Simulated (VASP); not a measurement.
# O2 in VASP: settings compared

The runs below take O2 through relaxation of the atoms, with PBEsol, LDA, PBE, PBE+D3(BJ).

All numbers are computed with VASP 6.6.1; they aren't measurements. Logs are shortened: lines on timing, memory, paths and dates and some standing lists are left out, and cuts for length are marked.

## Step 1: The structure

The cell holds a molecule in a box, 2 atoms: a = 10.000 Å, b = 10.500 Å, c = 11.000 Å, α = 90.00°, β = 90.00°, γ = 90.00°.

## Step 2: Relaxation of the atoms, PBEsol, collinear spin, ferromagnetic start

Input file INCAR:

```
SYSTEM = O
ALGO = Normal
EDIFF = 1E-7
EDIFFG = -0.005
ENCUT = 520
GGA = PS
IBRION = 2
ISIF = 2
ISMEAR = 0
ISPIN = 2
ISYM = 0
LASPH = .True.
LCHARG = .False.
LORBIT = 11
LREAL = .False.
LWAVE = .False.
MAGMOM = 1 1
NELM = 100
NSW = 90
PREC = Accurate
SIGMA = 0.02
```

Input file KPOINTS:

```
k-points
0
Gamma
  1 1 1
  0 0 0
```

Input file POSCAR:

```
O
1.0
   10.0000000000      0.0000000000      0.0000000000
    0.0000000000     10.5000000000      0.0000000000
    0.0000000000      0.0000000000     11.0000000000
O
2
Direct
    0.5000000000      0.5000000000      0.4450000000
    0.5000000000      0.5000000000      0.5550000000
```

Potentials or basis: VASP PAW PBE potentials, release 64 (O).

Command:

```console
cat potpaw_PBE.64/O/POTCAR > POTCAR
mpirun -np 1 vasp_std > vasp.out
```

OUTCAR:

```text
SYSTEM = O
   EDIFF = 1E-7
   EDIFFG = -0.005
   ENCUT = 520
   GGA = PS
   IBRION = 2
   ISIF = 2
   ISMEAR = 0
   ISPIN = 2
   ISYM = 0
   LASPH = .True.
   LORBIT = 11
   LREAL = .False.
   NELM = 100
   NSW = 90
   PREC = Accurate

 ion  position               nearest neighbor table
   1  0.500  0.500  0.445-   2 1.21
   2  0.500  0.500  0.555-   1 1.21

IMPORTANT INFORMATION: All symmetrisations will be switched off!
NOSYMM: (Re-)initialisation of all symmetry stuff for point group C_1.

----------------------------------------------------------------------------------------

                                     Primitive cell

  volume of cell :    1155.0000

  direct lattice vectors                    reciprocal lattice vectors
    10.000000000  0.000000000  0.000000000     0.100000000  0.000000000  0.000000000
     0.000000000 10.500000000  0.000000000     0.000000000  0.095238095  0.000000000
     0.000000000  0.000000000 11.000000000     0.000000000  0.000000000  0.090909091

  length of vectors
    10.000000000 10.500000000 11.000000000     0.100000000  0.095238095  0.090909091

  position of ions in fractional coordinates (direct lattice)
     0.500000000  0.500000000  0.445000000
     0.500000000  0.500000000  0.555000000

  ion indices of the primitive-cell ions
   primitive index   ion index
                 1           1
                 2           2

----------------------------------------------------------------------------------------

 KPOINTS: k-points

Automatic generation of k-mesh.
 Grid dimensions read from file:
 generate k-points for:    1    1    1

 Generating k-lattice:

  Cartesian coordinates                     Fractional coordinates (reciprocal lattice)
     0.100000000  0.000000000  0.000000000     1.000000000  0.000000000  0.000000000
     0.000000000  0.095238095  0.000000000     0.000000000  1.000000000  0.000000000
     0.000000000  0.000000000  0.090909091     0.000000000  0.000000000  1.000000000

  Length of vectors
     0.100000000  0.095238095  0.090909091

  Shift w.r.t. Gamma in fractional coordinates (k-lattice)
     0.000000000  0.000000000  0.000000000

 Subroutine IBZKPT returns following result:
 ===========================================

 Found      1 irreducible k-points:

 Following reciprocal coordinates:
            Coordinates               Weight
  0.000000  0.000000  0.000000      1.000000
   k-points           NKPTS =      1   k-points in BZ     NKDIM =      1   number of bands    NBANDS=     11
   number of dos      NEDOS =    301   number of ions     NIONS =      2
   total plane-waves  NPLWV = 537600
   dimension x,y,z NGX =    80 NGY =   80 NGZ =   84
   dimension x,y,z NGXF=   160 NGYF=  160 NGZF=  168
   ions per type =               2
   NGX,Y,Z   is equivalent  to a cutoff of  13.30, 12.67, 12.70 a.u.
   NGXF,Y,Z  is equivalent  to a cutoff of  26.60, 25.33, 25.39 a.u.
 SYSTEM =  O
   PREC   = accura    normal or accurate (medium, high low for compatibility)
   ISTART =      0    job   : 0-new  1-cont  2-samecut
   ICHARG =      2    charge: 1-file 2-atom 10-const
   ISPIN  =      2    spin polarized calculation?
   LNONCOLLINEAR =      F non collinear calculations
   LSORBIT =      F    spin-orbit coupling
   LASPH  =      T    aspherical Exc in radial PAW
   ENCUT  =  520.0 eV  38.22 Ry    6.18 a.u.  18.59 19.52 20.45*2*pi/ulx,y,z
   NELM   =    100;   NELMIN=  2; NELMDL= -5     # of ELM steps
   EDIFF  = 0.1E-06   stopping-criterion for ELM
   LREAL  =      F    real-space projection
   EDIFFG = -.5E-02   stopping-criterion for IOM
   NSW    =     90    number of steps for IOM
   IBRION =      2    ionic relax: 0-MD 1-quasi-New 2-CG
   NFREE  =      1    steps in history (QN), initial steepest desc. (CG)
   ISIF   =      2    stress and relaxation
   ISYM   =      0    0-nonsym 1-usesym 2-fastsym
   POTIM  = 0.5000    time-step for ionic-motion
   TEBEG  =    0.0;   TEEND  =   0.0 temperature during run
   PSTRESS=    0.0 pullay stress
   NELECT =      12.0000    total number of electrons
   NUPDOWN=      -1.0000    fix difference up-down
   EMIN   =  10.00;   EMAX   =-10.00  energy-range for DOS
   EFERMI =   0.00;   METHOD = LEGACY
   ISMEAR =     0;   SIGMA  =   0.02  broadening in eV -4-tet -1-fermi 0-gaus
   EFERMI_NEDOS =   21; number of points for ismear=-14 and -15
   IALGO  =     38    algorithm
   IMIX   =      4    mixing-type and parameters
     AMIX     =   0.40;   BMIX     =  1.00
     AMIX_MAG =   1.60;   BMIX_MAG =  1.00
  volume/ion in A,a.u.               =     577.50      3897.16
  Fermi-wavevector in a.u.,A,eV,Ry     =   0.357225  0.675056  1.736231  0.127609
  Thomas-Fermi vector in A             =   1.274455
   LORBIT       =     11    0 simple, 1 ext, 2 COOP (PROOUT), +10 PAW based schemes
   GGA     = PS    functional components
   LHFCALC =     F    Hartree Fock is set to
   AEXX    =    0.0000 exact exchange contribution
   IVDW    =     0    specifies the selected vdW correction
   LEPSILON=     F    determine dielectric tensor
   LRPA    =     F    only Hartree local field effects (RPA)
 conjugate gradient relaxation of ions
 spin polarized calculation
 Gauss-broadening in eV      SIGMA  =   0.02
  energy-cutoff  :      520.00
  volume of cell :     1155.00
 maximum number of plane-waves:     31095
 NGX is ok and might be reduce to    80
   NGX = 37   NGY = 39   NGZ = 41

--------------------------------------- Ionic step        1  -------------------------------------------

 number of electron      11.9999998 magnetization       1.9999998

 Free energy of the ion-electron system (eV)
  ---------------------------------------------------
  ext. energy  EPLUGINS =         0.00000000
  ---------------------------------------------------
  free energy    TOTEN  =       -10.26629434 eV

  energy without entropy =      -10.26629434  energy(sigma->0) =      -10.26629434

------------------------ aborting loop because EDIFF is reached ----------------------------------------

  FORCE on cell =-STRESS in cart. coord.  units (eV):
  Direction    XX          YY          ZZ          XY          YZ          ZX
  --------------------------------------------------------------------------------------
  -------------------------------------------------------------------------------------
  Total       -0.0723662     -0.0745793      1.5930611      0.0000000     -0.0000000     -0.0000001
  in kB       -0.1003840     -0.1034540      2.2098410      0.0000001     -0.0000000     -0.0000001
  external PRESSURE =       0.6686677 kB  Pullay stress =       0.0000000 kB

 VOLUME and BASIS-vectors are now :
 -----------------------------------------------------------------------------
  energy-cutoff  :      520.00
  volume of cell :     1155.00
      direct lattice vectors                 reciprocal lattice vectors
    10.000000000  0.000000000  0.000000000     0.100000000  0.000000000  0.000000000
     0.000000000 10.500000000  0.000000000     0.000000000  0.095238095  0.000000000
     0.000000000  0.000000000 11.000000000     0.000000000  0.000000000  0.090909091
[... 73 lines left out ...]
 POSITION                                       TOTAL-FORCE (eV/Angst)
 -----------------------------------------------------------------------------------
      5.00000      5.25000      4.88608        -0.000000     -0.000000      0.049474
      5.00000      5.25000      6.11392         0.000000      0.000000     -0.049474
 -----------------------------------------------------------------------------------
    total drift:                               -0.000000     -0.000000     -0.000000

  FREE ENERGIE OF THE ION-ELECTRON SYSTEM (eV)
  ---------------------------------------------------
  free  energy   TOTEN  =       -10.2779088378 eV

  energy  without entropy=      -10.2779088378  energy(sigma->0) =      -10.27790884

--------------------------------------- Ionic step        4  -------------------------------------------

 number of electron      11.9999998 magnetization       1.9999999

 Free energy of the ion-electron system (eV)
  ---------------------------------------------------
  ext. energy  EPLUGINS =         0.00000000
  ---------------------------------------------------
  free energy    TOTEN  =       -10.27792477 eV

  energy without entropy =      -10.27792477  energy(sigma->0) =      -10.27792477

 E-fermi :  -6.6348     XC(G=0):  -0.4748

 val. band max:       -6.8040953460   @ k =   0.0000   0.0000   0.0000
 cond. band min:      -4.5428811374   @ k =   0.0000   0.0000   0.0000
 fundamental gap:      2.2612142087
 Fermi energy:        -6.6348297392

 spin component 1

 k-point     1 :       0.0000    0.0000    0.0000
  band No.  band energies     occupation
      1     -32.5393      1.00000
      2     -20.3943      1.00000
      3     -13.3662      1.00000
      4     -13.2662      1.00000
      5     -13.2662      1.00000
      6      -6.8041      1.00000
      7      -6.8041      1.00000
      8      -0.2455      0.00000
      9       0.7480      0.00000
     10       1.0300      0.00000
     11       1.0596      0.00000
 Fermi energy:        -6.6348297392

 spin component 2

 k-point     1 :       0.0000    0.0000    0.0000
  band No.  band energies     occupation
      1     -31.2802      1.00000
      2     -18.6117      1.00000
      3     -12.3458      1.00000
      4     -11.4280      1.00000
      5     -11.4280      1.00000
      6      -4.5429      0.00000
      7      -4.5429      0.00000
      8      -0.1517      0.00000
      9       0.9508      0.00000
     10       1.0898      0.00000
     11       1.1649      0.00000

------------------------ aborting loop because EDIFF is reached ----------------------------------------

  FORCE on cell =-STRESS in cart. coord.  units (eV):
  Direction    XX          YY          ZZ          XY          YZ          ZX
  --------------------------------------------------------------------------------------
  -------------------------------------------------------------------------------------
  Total       -0.0704200     -0.0729743     -0.0782959      0.0000000      0.0000000      0.0000000
  in kB       -0.0976842     -0.1012275     -0.1086094      0.0000000      0.0000000      0.0000000
  external PRESSURE =      -0.1025071 kB  Pullay stress =       0.0000000 kB
[... 10 lines left out ...]
 POSITION                                       TOTAL-FORCE (eV/Angst)
 -----------------------------------------------------------------------------------
      5.00000      5.25000      4.88639         0.000000      0.000000      0.003103
      5.00000      5.25000      6.11361        -0.000000     -0.000000     -0.003103
 -----------------------------------------------------------------------------------
    total drift:                               -0.000000      0.000000     -0.000000

  FREE ENERGIE OF THE ION-ELECTRON SYSTEM (eV)
  ---------------------------------------------------
  free  energy   TOTEN  =       -10.2779247749 eV

  energy  without entropy=      -10.2779247749  energy(sigma->0) =      -10.27792477

 reached required accuracy - stopping structural energy minimisation

 total charge

# of ion       s       p       d       tot
------------------------------------------
    1        1.609   3.281   0.000   4.890
    2        1.609   3.281   0.000   4.890
--------------------------------------------------
tot          3.217   6.563   0.000   9.780

 magnetization (x)

# of ion       s       p       d       tot
------------------------------------------
    1        0.009   0.800   0.000   0.809
    2        0.009   0.800   0.000   0.809
--------------------------------------------------
tot          0.018   1.600   0.000   1.618
```

It took 6.7 min on 1 thread of AMD EPYC 9R14 (Zen 4), shared host; peak memory 1.3 GiB.

What came out:

```yaml
Free_energy: -10.2779 eV
Energy_gained_by_relaxing: 5.8 meV/atom
Ionic_steps: 4
Largest_force_after_relaxing: 0.003 eV/Å
Gap_between_the_frontier_levels: 2.26 eV
Net_moment: 2.00 μB per cell
Site_moments: O +0.81 μB
Valence_electrons_inside_the_program's_atomic_spheres: O 4.89
```

Forces in eV/Å, atoms in the order of the input:
```
O    0.000  0.000  0.003
O    0.000  0.000 -0.003
```

The path:
```tsv
step	energy change (eV)	largest force (eV/Å)	pressure (GPa)
1	0.0000	1.3824	0.07
2	0.3757	5.8057	-0.37
3	-0.0116	0.0495	-0.01
4	-0.0116	0.0031	-0.01
```

Final structure:
```cif
data_structure
_symmetry_space_group_name_H-M 'P 1'
_symmetry_Int_Tables_number 1
_cell_length_a 10.0000
_cell_length_b 10.5000
_cell_length_c 11.0000
_cell_angle_alpha 90.000
_cell_angle_beta 90.000
_cell_angle_gamma 90.000
_cell_volume 1155.00
loop_
_atom_site_label
_atom_site_type_symbol
_atom_site_fract_x
_atom_site_fract_y
_atom_site_fract_z
_atom_site_occupancy
O1 O 0.50000 0.50000 0.44422 1
O2 O 0.50000 0.50000 0.55578 1
```

Levels at points of the mesh, in eV from the valence-band top:
Spin up:
```
           k point  band 5  band 6  band 7  band 8  band 9  band 10
(0.00, 0.00, 0.00)   -6.46    0.00    0.00    6.56    7.55     7.83
```
Spin down:
```tsv
k point	band 1	band 2	band 3	band 4	band 5	band 6	band 7	band 8	band 9	band 10
(0.00, 0.00, 0.00)	-24.48	-11.81	-5.54	-4.62	-4.62	2.26	2.26	6.65	7.75	7.89
```

Caveat: the standard files for N, O and F lose accuracy on very short bonds; the PAW data sets were made with another functional, which shifts forces and pressure a little.

## Step 3: Relaxation of the atoms, LDA, collinear spin, ferromagnetic start

INCAR: that of step 2 with these lines changed.

```diff
@@ -5,3 +5,3 @@
 ENCUT = 520
-GGA = PS
+GGA = CA
 IBRION = 2
```

KPOINTS is that of step 2.

POSCAR is that of step 2.

Potentials or basis: VASP PAW LDA potentials, release 64 (O).

Command:

```console
cat potpaw_LDA.64/O/POTCAR > POTCAR
mpirun -np 1 vasp_std > vasp.out
```

It took 3 min on 1 thread of AMD EPYC 9R14 (Zen 4), shared host; peak memory 0.78 GiB.

It converged, with:

```yaml
Free_energy: -10.4763 eV
Energy_gained_by_relaxing: 2.4 meV/atom
Ionic_steps: 4
Gap_between_the_frontier_levels: 1.97 eV
Net_moment: 2.00 μB per cell
Site_moments: O +0.81 μB
Valence_electrons_inside_the_program's_atomic_spheres: O 4.89
```

Forces in eV/Å, atoms in the order of the input:
```
O    0.000  0.000 -0.003
O    0.000  0.000  0.003
```

Step by step:
```tsv
step	energy change (eV)	largest force (eV/Å)	pressure (GPa)
1	0.0000	0.8922	0.04
2	0.1780	4.4438	-0.27
3	-0.0048	0.0149	-0.01
4	-0.0048	0.0025	-0.01
```

Final structure:
```
O
1.0
    10.00000    0.00000    0.00000
     0.00000   10.50000    0.00000
     0.00000    0.00000   11.00000
O
2
Cartesian
  5.0000 5.2500 4.8895
  5.0000 5.2500 6.1105
```

Levels at points of the mesh, in eV from the valence-band top:
Spin up:
| k point | band 3 | band 4 | band 5 | band 6 | band 7 | band 8 | band 9 | band 10 | band 11 |
| --- | --- | --- | --- | --- | --- | --- | --- | --- | --- |
| (0.00, 0.00, 0.00) | -6.74 | -6.60 | -6.60 | 0.00 | 0.00 | 6.68 | 7.69 | 7.91 | 8.00 |
Spin down:
```
           k point  band 3  band 4  band 5  band 6  band 7  band 8
(0.00, 0.00, 0.00)   -5.65   -4.96   -4.96    1.97    1.97    6.72
```

Caveat: the standard files for N, O and F lose accuracy on very short bonds.

[end of part 1 of 2]
